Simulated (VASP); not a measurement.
# Driving VASP from ASE on LaAgSb2, part 3 of 4

Do ASE scripts that read LaAgSb2 from different structure formats give one answer, and do several routes find one equilibrium volume? All runs use LDA. Left out of this account: 1 further run (self-consistent run: a reference on another mesh). The start is a computed cell from the Materials Project.

VASP 6.6.1; LDA; plane waves and PAW (La, Ag, Sb).

So far. Step 3 (Total energy, forces and stress (LDA, through ASE), try …): The energy lies +5.82 meV an atom from the first script, on another mesh.

## 4. Relaxing cell and atoms (LDA, through ASE)

Properties are meant for the cell that this level of theory prefers, so cell and atoms are relaxed first (ISIF = 3) until forces and stress are small; EDIFFG sets the threshold.

run.py

```python
import numpy as np
from ase.calculators.vasp import Vasp
from ase import Atoms

atoms = Atoms(['La', 'La', 'Ag', 'Ag', 'Sb', 'Sb', 'Sb', 'Sb'],
              cell=[[4.40346175, 0.0, 0.0], [0.0, 4.40346175, 0.0], [0.0, 0.0, 11.06681976]],
              scaled_positions=[[0.0, 0.5, 0.262993], [0.5, 0.0, 0.737007], [0.0, 0.0, 0.0], [0.5, 0.5, 0.0], [0.0, 0.5, 0.83331236], [0.5, 0.0, 0.16668764], [0.0, 0.0, 0.5], [0.5, 0.5, 0.5]],
              pbc=True)

calc = Vasp(
    xc='lda',
    pp='LDA',
    prec='Accurate',
    encut=400,
    ediff=1e-06,
    nelm=100,
    ismear=-1,
    sigma=0.05,
    lreal=False,
    algo='Normal',
    nbands=40,
    lasph=True,
    lorbit=11,
    lwave=False,
    lcharg=False,
    kpar=8,
    ibrion=2,
    nsw=60,
    isif=3,
    ediffg=-0.01,
    pp_version='64',
    setups={'La': '', 'Ag': '', 'Sb': ''},
    kpts=(7, 7, 3),
    gamma=True,
    txt='vasp.out',
)
atoms.calc = calc

print("energy (eV):", round(atoms.get_potential_energy(), 6))
print("Fermi level (eV):", round(calc.get_fermi_level(), 4))
print("forces (eV/A):")
print(np.round(atoms.get_forces(), 4))
print("stress (GPa, Voigt, tension positive):", np.round(atoms.get_stress() * 160.21766, 3))
print("cell (A, degrees):", np.round(atoms.cell.cellpar(), 4))
print("volume (A^3):", round(atoms.get_volume(), 4))
print("positions:")
print(np.round(atoms.get_scaled_positions(), 5))
```

The projector-augmented-wave data sets are La, Ag and Sb (LDA family, release 64).

Run with:

```
> export ASE_VASP_COMMAND="mpirun -np 8 vasp_std"
> python run.py
```

The log of the run:

```text
energy (eV): -44.23647
Fermi level (eV): 8.6462
forces (eV/A):
[[ 0.     -0.      0.0049]
 [-0.      0.     -0.0049]
 [ 0.      0.      0.    ]
 [-0.     -0.      0.    ]
 [-0.      0.     -0.0019]
 [ 0.     -0.      0.0019]
 [ 0.     -0.      0.    ]
 [ 0.      0.      0.    ]]
stress (GPa, Voigt, tension positive): [ 0.002  0.002 -0.03  -0.     0.    -0.   ]
cell (A, degrees): [ 4.3558  4.3558 10.4911 90.     90.     90.    ]
volume (A^3): 199.0485
positions:
[[0.      0.5     0.25872]
 [0.5     0.      0.74128]
 [0.      0.      0.     ]
 [0.5     0.5     0.     ]
 [0.      0.5     0.83059]
 [0.5     0.      0.16941]
 [0.      0.      0.5    ]
 [0.5     0.5     0.5    ]]
```

The job ended after 1.9 min (8 MPI ranks of Intel Xeon 6975P-C (Granite Rapids), shared host; peak memory 2.6 GiB).

ASE turned this into the INCAR:

```
ENCUT = 400.000000
SIGMA = 0.050000
EDIFF = 1.00e-06
EDIFFG = -1.00e-02
ALGO = Normal
PREC = Accurate
IBRION = 2
ISIF = 3
ISMEAR = -1
KPAR = 8
LORBIT = 11
NBANDS = 40
NELM = 100
NSW = 60
LASPH = .TRUE.
LCHARG = .FALSE.
LWAVE = .FALSE.
LREAL = .FALSE.
```

ASE turned this into the KPOINTS:

```
KPOINTS created by Atomic Simulation Environment
0
Gamma
7 7 3
0 0 0
```

vasp.out:

```text
[banner, memory and clock lines left out]
running    8 mpi-ranks, on    1 nodes
 distrk:  each k-point on    1 cores,    8 groups
 distr:  one band on    1 cores,    1 groups

 POSCAR found type information on POSCAR LaAgSb
 POSCAR found :  3 types and       8 ions
 [... a notice as in an earlier step ...]

 LDA part: xc-table for (Slater(with rela. corr.)+CA(PZ))
 , standard interpolation
 POSCAR, INCAR and KPOINTS ok, starting setup
 FFT: planning ... GRIDC
 FFT: planning ... GRID_SOFT
 FFT: planning ... GRID
 WAVECAR not read
 entering main loop
       N       E                     dE             d eps       ncg     rms          rms(c)
DAV:   1     0.548065110975E+03    0.54807E+03   -0.19804E+04  1600   0.155E+03
DAV:   2     0.824356138075E+02   -0.46563E+03   -0.42997E+03  1944   0.324E+02
DAV:   3    -0.233027083590E+02   -0.10574E+03   -0.10053E+03  2296   0.160E+02
[... 3 lines left out ...]
DAV:   7    -0.440505095149E+02   -0.62512E-02   -0.33641E+00  2584   0.128E+01    0.491E+00
DAV:   8    -0.440007667628E+02    0.49743E-01   -0.74261E-01  2744   0.516E+00    0.162E+00
DAV:   9    -0.439867501246E+02    0.14017E-01   -0.88699E-02  2600   0.223E+00    0.248E-01
DAV:  10    -0.439862591523E+02    0.49097E-03   -0.15007E-02  2912   0.744E-01    0.132E-01
DAV:  11    -0.439863210807E+02   -0.61928E-04   -0.10115E-03  2568   0.178E-01    0.432E-02
DAV:  12    -0.439863259143E+02   -0.48336E-05   -0.22336E-04  2840   0.100E-01    0.161E-02
DAV:  13    -0.439863275937E+02   -0.16793E-05   -0.22633E-05  2432   0.260E-02    0.571E-03
DAV:  14    -0.439863276018E+02   -0.80981E-08   -0.26283E-06  1576   0.121E-02
   1 F= -.43986328E+02 E0= -.43975855E+02  d E =-.439863E+02
 curvature:   0.00 expect dE= 0.000E+00 dE for cont linesearch  0.000E+00
 trial: gam= 0.00000 g(F)=  0.382E-02 g(S)=  0.744E+00 ort = 0.000E+00 (trialstep = 0.100E+01)
 search vector abs. value=  0.748E+00
 bond charge predicted
       N       E                     dE             d eps       ncg     rms          rms(c)
DAV:   1    -0.510823015444E+02   -0.70960E+01   -0.15029E+02  2056   0.867E+01    0.171E+01
DAV:   2    -0.450395436862E+02    0.60428E+01   -0.36184E+01  2504   0.607E+01    0.685E+00
DAV:   3    -0.443426501701E+02    0.69689E+00   -0.35651E+00  2512   0.165E+01    0.285E+00
DAV:   4    -0.441079737012E+02    0.23468E+00   -0.17563E+00  2648   0.794E+00    0.129E+00
DAV:   5    -0.440901595261E+02    0.17814E-01   -0.29757E-01  2704   0.432E+00    0.772E-01
DAV:   6    -0.440924639270E+02   -0.23044E-02   -0.50221E-02  2792   0.130E+00    0.368E-01
DAV:   7    -0.440918393963E+02    0.62453E-03   -0.15779E-02  2816   0.886E-01    0.175E-01
DAV:   8    -0.440921231101E+02   -0.28371E-03   -0.24715E-03  2656   0.290E-01    0.605E-02
DAV:   9    -0.440921505121E+02   -0.27402E-04   -0.33956E-04  2856   0.126E-01    0.596E-02
DAV:  10    -0.440921447465E+02    0.57656E-05   -0.38256E-05  2640   0.394E-02    0.196E-02
DAV:  11    -0.440921435029E+02    0.12436E-05   -0.13023E-05  2424   0.201E-02    0.681E-03
DAV:  12    -0.440921433338E+02    0.16906E-06   -0.11573E-06  1304   0.111E-02
   2 F= -.44092143E+02 E0= -.44085396E+02  d E =-.105816E+00
[... from here on, the cycles between the ionic steps are left out ...]
   3 F= -.44217993E+02 E0= -.44209678E+02  d E =-.231666E+00
   4 F= -.44217944E+02 E0= -.44209674E+02  d E =-.231617E+00
   5 F= -.44231336E+02 E0= -.44221954E+02  d E =-.133920E-01
   6 F= -.44246240E+02 E0= -.44233441E+02  d E =-.282957E-01
   7 F= -.44248104E+02 E0= -.44234968E+02  d E =-.186389E-02
   8 F= -.44248338E+02 E0= -.44235288E+02  d E =-.209814E-02
   9 F= -.44249151E+02 E0= -.44236376E+02  d E =-.812700E-03
 trial-energy change:   -0.000813  1 .order   -0.000851   -0.002918    0.001216
 step:   0.9718(harm=  0.9884)  dis= 0.00598  next Energy=   -44.249338 (dE=-0.100E-02)
 bond charge predicted
       N       E                     dE             d eps       ncg     rms          rms(c)
DAV:   1    -0.442500620242E+02   -0.91082E-03   -0.58442E-02  2384   0.164E+00    0.195E-01
DAV:   2    -0.442494319624E+02    0.63006E-03   -0.49851E-03  2424   0.561E-01    0.740E-02
DAV:   3    -0.442493649869E+02    0.66976E-04   -0.43800E-04  2840   0.154E-01    0.425E-02
DAV:   4    -0.442493393800E+02    0.25607E-04   -0.79289E-05  2792   0.550E-02    0.130E-02
DAV:   5    -0.442493366531E+02    0.27269E-05   -0.16480E-05  2520   0.289E-02    0.974E-03
DAV:   6    -0.442493367737E+02   -0.12062E-06   -0.30001E-06  1696   0.140E-02
  10 F= -.44249337E+02 E0= -.44236470E+02  d E =-.998807E-03
 curvature:  -0.78 expect dE=-0.852E-05 dE for cont linesearch -0.123E-06
 trial: gam= 0.01771 g(F)=  0.265E-05 g(S)=  0.823E-05 ort =-0.228E-04 (trialstep = 0.131E+01)
 search vector abs. value=  0.111E-04
 reached required accuracy - stopping structural energy minimisation
```

From OUTCAR (step 4):

```text
 Found     20 irreducible k-points:

   NELECT =      64.0000    total number of electrons

 E-fermi :   8.6462

 k-point     1 :       0.0000    0.0000    0.0000
  band No.  band energies     occupation
    ...
     26       5.7806      2.00000
     27       7.2785      2.00000
     28       7.2785      2.00000
     29       7.4472      2.00000
     30       8.0825      1.99997
     31       8.9860      0.00223
     32       9.0800      0.00034
     33       9.0800      0.00034
     34      10.1024      0.00000
     35      10.5559      0.00000
    ...

 k-point     2 :       0.1429    0.0000    0.0000
  band No.  band energies     occupation
    ...
     28       7.2878      2.00000
     29       7.3475      2.00000
     30       8.3629      1.99309
     31       8.5404      1.78475
     32       8.6978      0.52473
     33       9.4739      0.00000
     34      10.0124      0.00000
     35      10.3894      0.00000
     36      10.4973      0.00000
     37      10.5856      0.00000
    ...

  Total       -0.0023265     -0.0023265      0.0367885      0.0000000      0.0000000     -0.0000000
  in kB       -0.0187264     -0.0187264      0.2961173      0.0000000      0.0000000     -0.0000000
  external PRESSURE =       0.0862215 kB  Pullay stress =       0.0000000 kB

  energy-cutoff  :      400.00
  volume of cell :      199.05
      direct lattice vectors                 reciprocal lattice vectors
     4.355806182 -0.000000000  0.000000000     0.229578626  0.000000000 -0.000000000
     0.000000000  4.355806182  0.000000000    -0.000000000  0.229578626  0.000000000
     0.000000000 -0.000000000 10.491117153    -0.000000000  0.000000000  0.095318734

 POSITION                                       TOTAL-FORCE (eV/Angst)
 -----------------------------------------------------------------------------------
      0.00000      2.17790      2.71430         0.000000     -0.000000      0.004896
      2.17790      4.35581      7.77682        -0.000000      0.000000     -0.004896
      0.00000      0.00000      0.00000         0.000000      0.000000      0.000000
      2.17790      2.17790      0.00000        -0.000000     -0.000000      0.000000
      0.00000      2.17790      8.71380        -0.000000      0.000000     -0.001863
      2.17790      4.35581      1.77732         0.000000     -0.000000      0.001863
      0.00000     -0.00000      5.24556         0.000000     -0.000000      0.000000
      2.17790      2.17790      5.24556         0.000000      0.000000      0.000000
 -----------------------------------------------------------------------------------
    total drift:                                0.000000      0.000000      0.000000

  FREE ENERGIE OF THE ION-ELECTRON SYSTEM (eV)
  ---------------------------------------------------
  free  energy   TOTEN  =       -44.2493367737 eV

  energy  without entropy=      -44.2236031322  energy(sigma->0) =      -44.23646995

 reached required accuracy - stopping structural energy minimisation

 total charge
# of ion       s       p       d       f       tot
--------------------------------------------------
    1        2.026   5.629   0.780   0.160   8.595
    2        2.026   5.629   0.780   0.160   8.595
    3        0.427   0.377   9.138   0.000   9.943
    4        0.427   0.377   9.138   0.000   9.943
    5        1.136   1.364   0.036   0.000   2.536
    6        1.136   1.364   0.036   0.000   2.536
    7        1.181   1.256   0.036   0.000   2.473
    8        1.181   1.256   0.036   0.000   2.473
--------------------------------------------------
tot          9.540  17.254  19.980   0.320  47.094

[... 8 parts as in an earlier step ...]

[... 5 further parts left out ...]
```

CONTCAR:

```
La Ag Sb
   1.00000000000000
     4.3558061820212419   -0.0000000000000000    0.0000000000000000
     0.0000000000000000    4.3558061820212419    0.0000000000000000
     0.0000000000000000   -0.0000000000000000   10.4911171526774059
  La              Ag              Sb
     2     2     4
Direct
     0.0000000000000000    0.5000000000000000    0.2587237313756221
     0.5000000000000000    1.0000000000000000    0.7412762686243778
     0.0000000000000000    0.0000000000000000    0.0000000000000000
     0.5000000000000000    0.5000000000000000    0.0000000000000000
     0.0000000000000000    0.5000000000000000    0.8305881858901792
     0.5000000000000000    1.0000000000000000    0.1694118141098207
     0.0000000000000000    0.0000000000000000    0.5000000000000000
     0.5000000000000000    0.5000000000000000    0.5000000000000000
```

The run keeps the 16 symmetry operations of its start, so it cannot find a distortion of lower symmetry.

Relaxation path:

```csv
step,energy less that of the first step (eV),largest force (eV/Å),pressure (GPa),volume (Å³)
1,0.0000,0.1624,-4.77,214.59
2,-0.1058,0.4036,4.51,190.71
3,-0.2317,0.1569,0.02,200.26
4,-0.2316,0.1569,0.12,199.98
5,-0.2450,0.1494,0.13,199.69
6,-0.2599,0.1132,0.19,198.73
7,-0.2618,0.0272,-0.34,199.92
8,-0.2620,0.0487,-0.23,199.63
9,-0.2628,0.0295,0.09,198.79
10,-0.2630,0.0049,0.01,199.05
```

```csv
"conventional cell, symmetrised",before,after,change
a (Å),4.403,4.356,-1.1 %
b (Å),4.403,4.356,-1.1 %
c (Å),11.067,10.491,-5.2 %
volume (Å³/atom),26.82,24.88,-7.2 %
```

The atoms that moved most (Å, as changes of fractional coordinates times the final cell):

```csv
atom,dx,dy,dz,length
La1,0.000,0.000,-0.045,0.045
La2,0.000,0.000,0.045,0.045
Sb5,0.000,0.000,-0.029,0.029
Sb6,0.000,0.000,0.029,0.029
```

The relaxed structure:

```
La Ag Sb
1.0
     4.35581    0.00000    0.00000
     0.00000    4.35581    0.00000
     0.00000    0.00000   10.49112
La Ag Sb
2 2 4
Direct
  0.00000 0.50000 0.25872
  0.50000 0.00000 0.74128
  0.00000 0.00000 0.00000
  0.50000 0.50000 0.00000
  0.00000 0.50000 0.83059
  0.50000 0.00000 0.16941
  0.00000 0.00000 0.50000
  0.50000 0.50000 0.50000
```

Numbers from this step:

| Property | Result |
| --- | --- |
| irreducible k-points | 20 |
| free energy (TOTEN) | -44.25 eV |
| energy at zero smearing | -44.24 eV |
| Fermi energy | 8.646 eV |
| pressure | 0.008622 GPa |
| SCF cycles over all ionic steps | 85 |

It ends with a largest force of 0.005 eV/Å and a pressure of 0.01 GPa.

## 5. Energy against volume, from ASE (LDA)

An ASE loop scales the volume and fits the energies, which gives the bulk modulus from energies alone.

run.py

```python
import numpy as np
from ase.calculators.vasp import Vasp
from ase.io import read
from ase.eos import EquationOfState
from ase.units import GPa

atoms = read('structure.vasp')

calc = Vasp(
    xc='lda',
    pp='LDA',
    prec='Accurate',
    encut=400,
    ediff=1e-06,
    nelm=100,
    ismear=-1,
    sigma=0.05,
    lreal=False,
    algo='Normal',
    nbands=40,
    lasph=True,
    lorbit=11,
    lwave=False,
    lcharg=False,
    kpar=8,
    isif=2,
    pp_version='64',
    setups={'La': '', 'Ag': '', 'Sb': ''},
    kpts=(7, 7, 3),
    gamma=True,
    txt='vasp.out',
)
atoms.calc = calc

cell, volumes, energies = atoms.get_cell(), [], []
for x in [0.94, 0.96, 0.98, 1.0, 1.02, 1.04, 1.06]:
    atoms.set_cell(cell * x ** (1 / 3), scale_atoms=True)
    volumes.append(atoms.get_volume())
    energies.append(atoms.get_potential_energy())
    print(f"{x:.2f}  V = {volumes[-1]:.4f} A^3  E = {energies[-1]:.6f} eV")
v0, e0, b0 = EquationOfState(volumes, energies, eos="birchmurnaghan").fit()
print(f"V0 = {v0:.4f} A^3  E0 = {e0:.6f} eV  B0 = {b0 / GPa:.2f} GPa")
```

structure.vasp

```
LaAgSb2
1.0
    4.4034617500      0.0000000000      0.0000000000
    0.0000000000      4.4034617500      0.0000000000
    0.0000000000      0.0000000000     11.0668197600
La Ag Sb
2 2 4
Direct
    0.0000000000      0.5000000000      0.2629930000
    0.5000000000      0.0000000000      0.7370070000
    0.0000000000      0.0000000000      0.0000000000
    0.5000000000      0.5000000000      0.0000000000
    0.0000000000      0.5000000000      0.8333123600
    0.5000000000      0.0000000000      0.1666876400
    0.0000000000      0.0000000000      0.5000000000
    0.5000000000      0.5000000000      0.5000000000
```

The log of the run:

```text
<dir> UserWarning: The minimum volume of your fit is not in your volumes.  You may not have a minimum in your dataset!
  warnings.warn(
0.94  V = 201.7154 A^3  E = -44.196824 eV
0.96  V = 206.0073 A^3  E = -44.161202 eV
0.98  V = 210.2991 A^3  E = -44.085987 eV
1.00  V = 214.5909 A^3  E = -43.975855 eV
1.02  V = 218.8827 A^3  E = -43.834816 eV
1.04  V = 223.1745 A^3  E = -43.666491 eV
1.06  V = 227.4663 A^3  E = -43.474235 eV
V0 = 200.3863 A^3  E0 = -44.199023 eV  B0 = 81.08 GPa
```

The job ended after 96 s (8 MPI ranks; peak memory 2.5 GiB; 12 min of CPU time).

ASE turned this into the INCAR:

```
ENCUT = 400.000000
SIGMA = 0.050000
EDIFF = 1.00e-06
ALGO = Normal
PREC = Accurate
ISIF = 2
ISMEAR = -1
KPAR = 8
LORBIT = 11
NBANDS = 40
NELM = 100
LASPH = .TRUE.
LCHARG = .FALSE.
LWAVE = .FALSE.
LREAL = .FALSE.
```

The KPOINTS that ASE wrote:

```
KPOINTS created by Atomic Simulation Environment
0
Gamma
7 7 3
0 0 0
```

vasp.out (the last of its runs):

```text
[banner, memory and clock lines left out]
running    8 mpi-ranks, on    1 nodes
 distrk:  each k-point on    1 cores,    8 groups
 distr:  one band on    1 cores,    1 groups

 POSCAR found type information on POSCAR LaAgSb
 POSCAR found :  3 types and       8 ions
 [... a notice as in an earlier step ...]

 LDA part: xc-table for (Slater(with rela. corr.)+CA(PZ))
 , standard interpolation
 POSCAR, INCAR and KPOINTS ok, starting setup
 FFT: planning ... GRIDC
 FFT: planning ... GRID_SOFT
 FFT: planning ... GRID
 WAVECAR not read
 WARNING: random wavefunctions but no delay for mixing, default for NELMDL
 entering main loop
       N       E                     dE             d eps       ncg     rms          rms(c)
DAV:   1     0.545849057557E+03    0.54585E+03   -0.19549E+04  1600   0.152E+03
DAV:   2     0.861942538573E+02   -0.45965E+03   -0.42810E+03  1936   0.318E+02
DAV:   3    -0.215394013639E+02   -0.10773E+03   -0.10202E+03  2312   0.161E+02
DAV:   4    -0.429702191263E+02   -0.21431E+02   -0.20133E+02  3104   0.649E+01
DAV:   5    -0.448969151214E+02   -0.19267E+01   -0.18114E+01  2872   0.197E+01    0.939E+00
DAV:   6    -0.435293303263E+02    0.13676E+01   -0.19540E+01  2768   0.308E+01    0.792E+00
DAV:   7    -0.435391286707E+02   -0.97983E-02   -0.26910E+00  2584   0.111E+01    0.440E+00
DAV:   8    -0.434990260021E+02    0.40103E-01   -0.63526E-01  2720   0.458E+00    0.145E+00
DAV:   9    -0.434864271294E+02    0.12599E-01   -0.81830E-02  2736   0.208E+00    0.206E-01
DAV:  10    -0.434862802986E+02    0.14683E-03   -0.10731E-02  2864   0.578E-01    0.109E-01
DAV:  11    -0.434863242409E+02   -0.43942E-04   -0.74827E-04  2624   0.156E-01    0.418E-02
DAV:  12    -0.434863238679E+02    0.37296E-06   -0.16204E-04  2776   0.862E-02    0.956E-03
DAV:  13    -0.434863253245E+02   -0.14566E-05   -0.19443E-05  2600   0.239E-02    0.452E-03
DAV:  14    -0.434863253849E+02   -0.60469E-07   -0.17458E-06  1480   0.104E-02
   1 F= -.43486325E+02 E0= -.43474235E+02  d E =-.241799E-01
```

From OUTCAR (step 5):

```text
   ENCUT  =  400.0 eV  29.40 Ry    5.42 a.u.   7.32  7.32 18.40*2*pi/ulx,y,z

   NELECT =      64.0000    total number of electrons

 E-fermi :   7.0113

 k-point     1 :       0.0000    0.0000    0.0000
  band No.  band energies     occupation
    ...
     26       4.4251      2.00000
     27       5.9661      2.00000
     28       5.9661      2.00000
     29       6.2084      2.00000
     30       6.4101      1.99999
     31       7.3749      0.00139
     32       7.3749      0.00139
     33       7.4679      0.00022
     34       8.3383      0.00000
     35       8.5262      0.00000
    ...

  Total      -10.7640777    -10.7640777    -11.0824774      0.0000000      0.0000000     -0.0000000
  in kB      -75.8176375    -75.8176375    -78.0603108      0.0000000      0.0000000     -0.0000000
  external PRESSURE =     -76.5651952 kB  Pullay stress =       0.0000000 kB

 POSITION                                       TOTAL-FORCE (eV/Angst)
 -----------------------------------------------------------------------------------
      0.00000      2.24491      2.96758         0.000000     -0.000000     -0.078931
      2.24491      0.00000      8.31629        -0.000000     -0.000000      0.078931
      0.00000      0.00000      0.00000        -0.000000      0.000000      0.000000
      2.24491      2.24491      0.00000         0.000000     -0.000000      0.000000
      0.00000      2.24491      9.40299         0.000000      0.000000      0.314330
      2.24491      0.00000      1.88088        -0.000000     -0.000000     -0.314330
      0.00000      0.00000      5.64194        -0.000000      0.000000      0.000000
      2.24491      2.24491      5.64194        -0.000000     -0.000000      0.000000
 -----------------------------------------------------------------------------------
    total drift:                                0.000000      0.000000      0.000000

  FREE ENERGIE OF THE ION-ELECTRON SYSTEM (eV)
  ---------------------------------------------------
  free  energy   TOTEN  =       -43.4863253849 eV

  energy  without entropy=      -43.4621454804  energy(sigma->0) =      -43.47423543

[... 4 parts as in an earlier step ...]

[... 12 further parts left out ...]
```

The minimum lies outside the volumes of the loop, so the fit is an extrapolation and is not used; the loop should be centred on a relaxed cell.

## Correction: the volumes don't enclose the minimum

The output of the script in step 5 has a warning from the fit:

```text
UserWarning: The minimum volume of your fit is not in your volumes.  You may not have a minimum in your dataset!
```

The volumes run from 201.72 to 227.47 Å³, and the fitted minimum lies outside them, so V0 and B0 are extrapolated. The series was run again and carried on in the same steps to smaller cells, 22 single points in all with the same INCAR and KPOINTS. As before, the given cell is only scaled. These are the seven round the lowest energy:

| volume (Å³) | energy (eV) |
| --- | --- |
| 188.8397 | -44.010644 |
| 193.1316 | -44.127908 |
| 197.4235 | -44.187708 |
| 201.7154 | -44.196824 |
| 206.0073 | -44.161201 |
| 210.2992 | -44.085984 |
| 214.5911 | -43.975849 |

A Birch-Murnaghan fit through them gives V0 = 200.38 Å³ and B0 = 81.0 GPa, where the first fit had 200.39 Å³ and 81.1 GPa. The inner five points alone give 200.38 Å³ and 81.0 GPa, which shows how firm the fit is. The first series took 96 s, and the extended one 7 min. The first run was on 8 MPI ranks of Intel Xeon 6975P-C (Granite Rapids), shared host. The new runs used another build of VASP 6.6.1, on 8 MPI ranks of AMD EPYC (Zen 3) in a virtual machine, shared host.

(Continued in part 4 of 4.)

[Lines on the potential files, build, host, timing and source positions are cut from VASP's logs without a mark.]

[Logs are printed without paths, hosts, clocks, repeated set-up lines and the standing remarks that a program may print on its own settings, such as how far it seeks lower states.]

[Hosts, paths, dates, database ids (printed as entryN), source tags and the programs' standing remarks are cut or masked in the printed files.]

[In band tables of VASP the shares of atoms and orbitals are scaled to a sum of 1 inside the atoms' spheres.]
